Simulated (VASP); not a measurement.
# Ru: surface energy and work function by face

How do surface energy, work function and relaxation of Ru depend on the face?

Program: VASP 6.6.1. Level of theory: PBEsol; plane waves and PAW (Ru). Results are calculated unless marked as measured.

**1. The starting structure**

Symmetry: P6_3/mmc, No. 194, hexagonal system. Conventional cell: a = 2.700 Å, b = 2.700 Å, c = 4.277 Å, α = 90.00°, β = 90.00°, γ = 120.00°. Nearest to Ru lie 12 Ru at 2.65 to 2.70 Å.

As a file:

```
Ru
1.0
     2.70000    0.00000    0.00000
    -1.35000    2.33827    0.00000
     0.00000    0.00000    4.27680
Ru
2
Direct
  0.00000 0.00000 0.00000
  0.33333 0.66667 0.50000
```

**2. The bulk reference, job relaxation, k-mesh 16×16×9**

The bulk crystal is relaxed first, so that the slabs are cut at this functional's lattice.

The input, INCAR:

```
SYSTEM = Ru
PREC = Accurate
ENCUT = 420
EDIFF = 1E-06
NELM = 120
ISMEAR = 1
SIGMA = 0.15
LREAL = .FALSE.
ALGO = Normal
GGA = PS
NBANDS = 14
LASPH = .TRUE.
LORBIT = 11
LWAVE = .FALSE.
LCHARG = .FALSE.
KPAR = 4
IBRION = 2
NSW = 30
ISIF = 3
EDIFFG = -0.01
POTIM = 0.4
```

The input, POSCAR:

```
Ru
1.0
    2.7000000000      0.0000000000      0.0000000000
   -1.3500000000      2.3382685902      0.0000000000
    0.0000000000      0.0000000000      4.2768000000
Ru
2
Direct
    0.0000000000      0.0000000000      0.0000000000
    0.3333333333      0.6666666667      0.5000000000
```

The input, KPOINTS:

```
Automatic mesh
0
Gamma
16 16 9
0 0 0
```

PAW data sets: Ru (PBE family, release 64).

The run is started by

```
mpirun -np 4 vasp_std
```

The program printed:

```text
[banner, memory and clock lines left out]
running    4 mpi-ranks, on    1 nodes
 distrk:  each k-point on    1 cores,    4 groups
 distr:  one band on    1 cores,    1 groups

 POSCAR found type information on POSCAR Ru
 POSCAR found :  1 types and       2 ions
|                                                                             |
|               ----> ADVICE to this user running VASP <----                  |
|                                                                             |
|     You enforced a specific xc type in the INCAR file but a different       |
|     [... a line on the potential file left out ...]
|     I HOPE YOU KNOW WHAT YOU ARE DOING!                                     |
|                                                                             |

 LDA part: xc-table for (Slater+PW92), standard interpolation
 POSCAR, INCAR and KPOINTS ok, starting setup
 FFT: planning ... GRIDC
 FFT: planning ... GRID_SOFT
 FFT: planning ... GRID
 WAVECAR not read
 entering main loop
       N       E                     dE             d eps       ncg     rms          rms(c)
DAV:   1     0.564588181162E+02    0.56459E+02   -0.65507E+03  4664   0.884E+02
DAV:   2    -0.208505277744E+02   -0.77309E+02   -0.69180E+02  4362   0.201E+02
DAV:   3    -0.219952416017E+02   -0.11447E+01   -0.11395E+01  5346   0.285E+01
DAV:   4    -0.220034849134E+02   -0.82433E-02   -0.82427E-02  4896   0.232E+00
DAV:   5    -0.220036545003E+02   -0.16959E-03   -0.16959E-03  5412   0.324E-01    0.188E+01
DAV:   6    -0.206016691055E+02    0.14020E+01   -0.21880E+00  4800   0.146E+01    0.541E+00
DAV:   7    -0.204077250268E+02    0.19394E+00   -0.37769E-01  5352   0.578E+00    0.569E-01
DAV:   8    -0.203944301691E+02    0.13295E-01   -0.58171E-03  4440   0.646E-01    0.351E-01
DAV:   9    -0.203883270575E+02    0.61031E-02   -0.17707E-03  4806   0.340E-01    0.306E-02
DAV:  10    -0.203883408023E+02   -0.13745E-04   -0.66218E-05  5424   0.776E-02    0.106E-02
DAV:  11    -0.203883387079E+02    0.20945E-05   -0.21502E-06  4078   0.143E-02    0.159E-03
DAV:  12    -0.203883377106E+02    0.99731E-06   -0.24738E-07  2418   0.445E-03
   1 F= -.20388338E+02 E0= -.20388955E+02  d E =-.203883E+02
 curvature:   0.00 expect dE= 0.000E+00 dE for cont linesearch  0.000E+00
 trial: gam= 0.00000 g(F)=  0.134E-49 g(S)=  0.842E-01 ort = 0.000E+00 (trialstep = 0.100E+01)
 search vector abs. value=  0.842E-01
 bond charge predicted
       N       E                     dE             d eps       ncg     rms          rms(c)
DAV:   1    -0.206844961535E+02   -0.29616E+00   -0.93667E+00  4452   0.305E+01    0.691E+00
DAV:   2    -0.203659962977E+02    0.31850E+00   -0.44851E-01  4536   0.681E+00    0.166E+00
DAV:   3    -0.203289998348E+02    0.36996E-01   -0.71326E-02  5172   0.260E+00    0.285E-01
DAV:   4    -0.203284331672E+02    0.56667E-03   -0.25083E-03  4836   0.388E-01    0.785E-02
DAV:   5    -0.203286489461E+02   -0.21578E-03   -0.34428E-04  5268   0.128E-01    0.225E-02
DAV:   6    -0.203286825602E+02   -0.33614E-04   -0.33526E-05  5046   0.509E-02    0.104E-02
DAV:   7    -0.203286822165E+02    0.34366E-06   -0.70142E-07  3522   0.772E-03
   2 F= -.20328682E+02 E0= -.20329194E+02  d E =0.596555E-01
[...]
3 F= -.20401511E+02 E0= -.20402103E+02  d E =-.131730E-01
[...]
4 F= -.20401514E+02 E0= -.20402106E+02  d E =-.131766E-01
[...]
5 F= -.20401654E+02 E0= -.20402262E+02  d E =-.139425E-03
 trial-energy change:   -0.000139  1 .order   -0.000142   -0.000567    0.000283
 step:   0.5753(harm=  0.5753)  dis= 0.00000  next Energy=   -20.401704 (dE=-0.189E-03)
 bond charge predicted
       N       E                     dE             d eps       ncg     rms          rms(c)
DAV:   1    -0.204017747011E+02   -0.12045E-03   -0.43999E-03  4464   0.487E-01    0.466E-02
DAV:   2    -0.204017156547E+02    0.59046E-04   -0.53096E-05  4998   0.688E-02    0.196E-02
DAV:   3    -0.204017009862E+02    0.14668E-04   -0.19067E-05  4824   0.347E-02    0.366E-03
DAV:   4    -0.204017009025E+02    0.83732E-07   -0.83830E-07  2436   0.915E-03
   6 F= -.20401701E+02 E0= -.20402305E+02  d E =-.186615E-03
 curvature:  -0.29 expect dE=-0.720E-06 dE for cont linesearch -0.201E-07
 trial: gam= 0.00455 g(F)=  0.123E-58 g(S)=  0.247E-05 ort =-0.678E-05 (trialstep = 0.805E+00)
 search vector abs. value=  0.242E-05
 reached required accuracy - stopping structural energy minimisation
```

The job ended after 18 s (4 MPI ranks of AMD EPYC 9R45, shared host; peak memory 0.58 GiB; 64 s of CPU time).

Lines that name or quote the potential files are left out of all logs, and their timing lines are given in words.

Parts of OUTCAR (step 2):

```text
ion  position               nearest neighbor table
   1  0.000  0.000  0.000-   2 2.65   2 2.65   2 2.65   2 2.65   2 2.65   2 2.65
   2  0.333  0.667  0.500-   1 2.65   1 2.65   1 2.65   1 2.65   1 2.65   1 2.65

  LATTYP: Found a hexagonal cell.
 ALAT       =     2.7000000000
 C/A-ratio  =     1.5840000000

 Subroutine GETGRP returns: Found 24 space group operations
 (whereof 12 operations were pure point group operations)

The static configuration has the point symmetry D_3h.
 The point group associated with its full space group is D_6h.

 Found    150 irreducible k-points:

   k-points           NKPTS =    150   k-points in BZ     NKDIM =    150   number of bands    NBANDS=     14

   dimension x,y,z NGX =    18 NGY =   18 NGZ =   30
   dimension x,y,z NGXF=    36 NGYF=   36 NGZF=   60

   ENCUT  =  420.0 eV  30.87 Ry    5.56 a.u.   4.51  4.51  7.15*2*pi/ulx,y,z

   NELECT =      16.0000    total number of electrons

 k-points in reciprocal lattice and weights: Automatic mesh
   0.00000000  0.00000000  0.00000000       0.000
   0.06250000 -0.00000000  0.00000000       0.003
   0.12500000 -0.00000000  0.00000000       0.003
   0.18750000 -0.00000000  0.00000000       0.003
   0.25000000 -0.00000000  0.00000000       0.003
   0.31250000  0.00000000  0.00000000       0.003
   0.37500000 -0.00000000  0.00000000       0.003
   0.43750000  0.00000000  0.00000000       0.003
   0.50000000 -0.00000000  0.00000000       0.001
[...]
0.37500000  0.25000000  0.44444444       0.005
   0.31250000  0.31250000  0.44444444       0.005

 average (electrostatic) potential at core
       1 -55.5260       2 -55.5260

 E-fermi :  12.9151

 k-point     1 :       0.0000    0.0000    0.0000
  band No.  band energies     occupation
    ...
      5      10.4214      2.00000
      6      10.9104      2.00000
      7      10.9104      2.00000
      8      11.4176      2.00000
      9      11.4176      2.00000
     10      14.1376     -0.00000
     11      14.1376     -0.00000
     12      14.2150     -0.00000
     13      23.5663      0.00000
     14      27.8052      0.00000

 k-point     2 :       0.0625   -0.0000    0.0000
  band No.  band energies     occupation
    ...
      6      10.8457      2.00000
      7      11.0224      2.00000
      8      11.2688      2.00000
      9      11.3234      2.00000
     10      12.9066      1.09574
     11      14.1982     -0.00000
     12      15.6473     -0.00000
     13      23.5439      0.00000
     14      28.0727      0.00000

 k-point     3 :       0.1250   -0.0000    0.0000
  band No.  band energies     occupation
    ...
      6      10.7134      2.00000
      7      11.0705      2.00000
      8      11.0790      2.00000
      9      11.3506      2.00000
     10      12.0522      2.00000
     11      14.3468     -0.00000
     12      17.2240      0.00000
     13      23.4685      0.00000
     14      28.7223      0.00000

  Total        0.0048672      0.0048672      0.0089807      0.0000000      0.0000000      0.0000000
  in kB        0.2948381      0.2948381      0.5440168      0.0000000      0.0000000      0.0000000
  external PRESSURE =       0.3778977 kB  Pullay stress =       0.0000000 kB

  energy-cutoff  :      420.00
  volume of cell :       26.45
      direct lattice vectors                 reciprocal lattice vectors
     2.686752266  0.000000000 -0.000000000     0.372196578  0.214887795 -0.000000000
    -1.343376133  2.326795716  0.000000000    -0.000000000  0.429775589  0.000000000
     0.000000000 -0.000000000  4.230798188     0.000000000 -0.000000000  0.236362019

 POSITION                                       TOTAL-FORCE (eV/Angst)
 -----------------------------------------------------------------------------------
     -1.34338      2.32680      0.00000        -0.000000      0.000000     -0.000000
     -0.00000      1.55120      2.11540         0.000000     -0.000000      0.000000
 -----------------------------------------------------------------------------------
    total drift:                                0.000000     -0.000000     -0.000000

  FREE ENERGIE OF THE ION-ELECTRON SYSTEM (eV)
  ---------------------------------------------------
  free  energy   TOTEN  =       -20.4017009025 eV

  energy  without entropy=      -20.4035121752  energy(sigma->0) =      -20.40230466

 reached required accuracy - stopping structural energy minimisation

 total charge
# of ion       s       p       d       tot
------------------------------------------
    1        0.653   0.856   6.638   8.147
    2        0.653   0.856   6.638   8.147
--------------------------------------------------
tot          1.305   1.712  13.277  16.295

[... 3 further parts left out ...]
```

CONTCAR:

```
Ru
   1.00000000000000
     2.6867522658396590    0.0000000000000000   -0.0000000000000000
    -1.3433761329198295    2.3267957158748271    0.0000000000000000
     0.0000000000000000   -0.0000000000000000    4.2307981876206782
  Ru
     2
Direct
     0.0000000000000000    1.0000000000000000    0.0000000000000000
     0.3333333332999970    0.6666666667000030    0.5000000000000000
```

The PAW data sets were made with PBE, which is usual practice but a small mismatch for other functionals. The run keeps the 24 symmetry operations of its start, so it cannot find a distortion of lower symmetry.

The steps of the relaxation:

```
step  energy less that of the first step (eV)  largest force (eV/Å)  pressure (GPa)  volume (Å³)
   1                                   0.0000                0.0000           -6.98        27.00
   2                                   0.0597                0.0000           19.36        25.20
   3                                  -0.0132                0.0000            0.02        26.45
   4                                  -0.0132                0.0000            0.18        26.44
   5                                  -0.0133                0.0000           -0.03        26.46
   6                                  -0.0134                0.0000            0.04        26.45
```

```
conventional cell, symmetrised  before  after  change
                         a (Å)   2.700  2.687  -0.5 %
                         b (Å)   2.700  2.687  -0.5 %
                         c (Å)   4.277  4.231  -1.1 %
              volume (Å³/atom)   13.50  13.22  -2.0 %
```

Final coordinates:

```xyz
2
Lattice="2.6868 0.0000 0.0000 -1.3434 2.3268 0.0000 0.0000 0.0000 4.2308" Properties=species:S:1:pos:R:3 pbc="T T T"
Ru    0.0000    0.0000    0.0000
Ru    0.0000    1.5512    2.1154
```

Numbers from this step:

* electronic cycles: 38
* electrons: 16
* free energy (TOTEN): -20.40 eV
* energy at zero smearing: -20.40 eV
* Fermi energy: 12.92 eV
* labelled metallic, from the levels on this mesh: yes

The run ended after 6 ionic steps, 0.013 eV below its first step, once forces and stress met EDIFFG = -0.01.

Energy at zero smearing: -20.40230 eV.

**3. The bulk reference, job self-consistent run, k-mesh 20×20×11**

The input, INCAR:

```
SYSTEM = Ru
PREC = Normal
ENCUT = 320
EDIFF = 1E-06
NELM = 120
ISMEAR = 1
SIGMA = 0.15
LREAL = .FALSE.
ALGO = Fast
GGA = PS
NBANDS = 14
LASPH = .TRUE.
LORBIT = 11
LWAVE = .FALSE.
LCHARG = .FALSE.
KPAR = 4
```

The input, POSCAR:

```
Ru
1.0
    2.6867522658      0.0000000000      0.0000000000
   -1.3433761329      2.3267957159      0.0000000000
    0.0000000000      0.0000000000      4.2307981876
Ru
2
Direct
    0.0000000000      0.0000000000      0.0000000000
    0.3333333333      0.6666666667      0.5000000000
```

The input, KPOINTS:

```
Automatic mesh
0
Gamma
20 20 11
0 0 0
```

The run is started by

```
mpirun -np 4 vasp_std
```

The program printed:

```text
[banner, memory and clock lines left out]
running    4 mpi-ranks, on    1 nodes
 distrk:  each k-point on    1 cores,    4 groups
 distr:  one band on    1 cores,    1 groups

 POSCAR found type information on POSCAR Ru
 POSCAR found :  1 types and       2 ions
 [... a notice as in an earlier step ...]

 LDA part: xc-table for (Slater+PW92), standard interpolation
 POSCAR, INCAR and KPOINTS ok, starting setup
 FFT: planning ... GRIDC
 FFT: planning ... GRID_SOFT
 FFT: planning ... GRID
 WAVECAR not read
 entering main loop
       N       E                     dE             d eps       ncg     rms          rms(c)
DAV:   1     0.404603029220E+02    0.40460E+02   -0.55791E+03  8704   0.701E+02
DAV:   2    -0.211741369861E+02   -0.61634E+02   -0.55071E+02  7752   0.174E+02
DAV:   3    -0.219766956886E+02   -0.80256E+00   -0.80004E+00  9552   0.230E+01
DAV:   4    -0.219826146795E+02   -0.59190E-02   -0.59187E-02  8592   0.191E+00
DAV:   5    -0.219827407111E+02   -0.12603E-03   -0.12603E-03  9576   0.270E-01    0.197E+01
RMM:   6    -0.206164798302E+02    0.13663E+01   -0.19531E+00  7442   0.119E+01    0.623E+00
RMM:   7    -0.204183712302E+02    0.19811E+00   -0.49364E-01  7758   0.566E+00    0.419E-01
RMM:   8    -0.204063654048E+02    0.12006E-01   -0.21030E-02  8078   0.125E+00    0.324E-01
RMM:   9    -0.204004135654E+02    0.59518E-02   -0.38402E-03  8046   0.443E-01    0.622E-02
RMM:  10    -0.204004341544E+02   -0.20589E-04   -0.47010E-04  8317   0.180E-01    0.148E-02
RMM:  11    -0.204004485924E+02   -0.14438E-04   -0.12566E-04  8547   0.718E-02    0.673E-03
RMM:  12    -0.204004475832E+02    0.10092E-05   -0.21447E-05  8152   0.358E-02    0.221E-03
RMM:  13    -0.204004487648E+02   -0.11816E-05   -0.66769E-06  6198   0.152E-02    0.231E-03
RMM:  14    -0.204004487277E+02    0.37091E-07   -0.43212E-07  4513   0.465E-03
   1 F= -.20400449E+02 E0= -.20400545E+02  d E =0.288066E-03
```

Wall time 5 s (4 MPI ranks); peak memory 0.46 GiB.

Parts of OUTCAR (step 3):

```text
  LATTYP: Found a hexagonal cell.
 ALAT       =     2.6867522658
 C/A-ratio  =     1.5746886088

 Found    264 irreducible k-points:

   k-points           NKPTS =    264   k-points in BZ     NKDIM =    264   number of bands    NBANDS=     14

   dimension x,y,z NGX =    12 NGY =   12 NGZ =   20
   dimension x,y,z NGXF=    24 NGYF=   24 NGZF=   40

   ENCUT  =  320.0 eV  23.52 Ry    4.85 a.u.   3.92  3.92  6.17*2*pi/ulx,y,z

   NELECT =      16.0000    total number of electrons

 E-fermi :  12.9350

 k-point     1 :       0.0000    0.0000    0.0000
  band No.  band energies     occupation
    ...
      5      10.4265      2.00000
      6      10.9106      2.00000
      7      10.9106      2.00000
      8      11.4225      2.00000
      9      11.4225      2.00000
     10      14.1434     -0.00000
     11      14.1434     -0.00000
     12      14.2156     -0.00000
     13      23.5673      0.00000
     14      27.8038      0.00000

 k-point     2 :       0.0500    0.0000    0.0000
  band No.  band energies     occupation
    ...
      5      10.6114      2.00000
      6      10.8670      2.00000
      7      10.9824      2.00000
      8      11.3297      2.00000
      9      11.3611      2.00000
     10      13.1388     -0.06635
     11      14.1829     -0.00000
     12      15.3458     -0.00000
     13      23.5532      0.00000
     14      27.9774      0.00000

  Total       -0.0927318     -0.0927318     -0.0186522      0.0000000     -0.0000000      0.0000000
  in kB       -5.6173455     -5.6173455     -1.1298780      0.0000000     -0.0000000      0.0000000
  external PRESSURE =      -4.1215230 kB  Pullay stress =       0.0000000 kB

  energy-cutoff  :      320.00
  volume of cell :       26.45
      direct lattice vectors                 reciprocal lattice vectors
     2.686752266  0.000000000  0.000000000     0.372196578  0.214887795  0.000000000
    -1.343376133  2.326795716  0.000000000     0.000000000  0.429775589  0.000000000
     0.000000000  0.000000000  4.230798188     0.000000000  0.000000000  0.236362019

 POSITION                                       TOTAL-FORCE (eV/Angst)
 -----------------------------------------------------------------------------------
      0.00000      0.00000      0.00000        -0.000000      0.000000      0.000000
     -0.00000      1.55120      2.11540         0.000000      0.000000      0.000000
 -----------------------------------------------------------------------------------
    total drift:                                0.000000     -0.000000     -0.000000

  FREE ENERGIE OF THE ION-ELECTRON SYSTEM (eV)
  ---------------------------------------------------
  free  energy   TOTEN  =       -20.4004487277 eV

  energy  without entropy=      -20.4007367941  energy(sigma->0) =      -20.40054475

 total charge
# of ion       s       p       d       tot
------------------------------------------
    1        0.653   0.855   6.639   8.148
    2        0.653   0.855   6.639   8.148
--------------------------------------------------
tot          1.306   1.710  13.278  16.295

[... 2 parts as in an earlier step ...]

[... 7 further parts left out ...]
```

This step gave:

```yaml
electronic_cycles: 14
fermi_energy: 12.94 eV
```

Energy at zero smearing: -20.40054 eV.

The run ends at a pressure of -0.41 GPa.

(Part 1 of 5 ends here.)

[Lines on the potential files, build, host, timing and source positions are cut from VASP's logs without a mark.]

[Logs are printed without paths, hosts, clocks, repeated set-up lines and the standing remarks that a program may print on its own settings, such as how far it seeks lower states.]

[Hosts, paths, dates, database ids (printed as entryN), source tags and the programs' standing remarks are cut or masked in the printed files.]

[Runs that stopped without an error message from VASP are left out.]

[In band tables of VASP the shares of atoms and orbitals are scaled to a sum of 1 inside the atoms' spheres.]
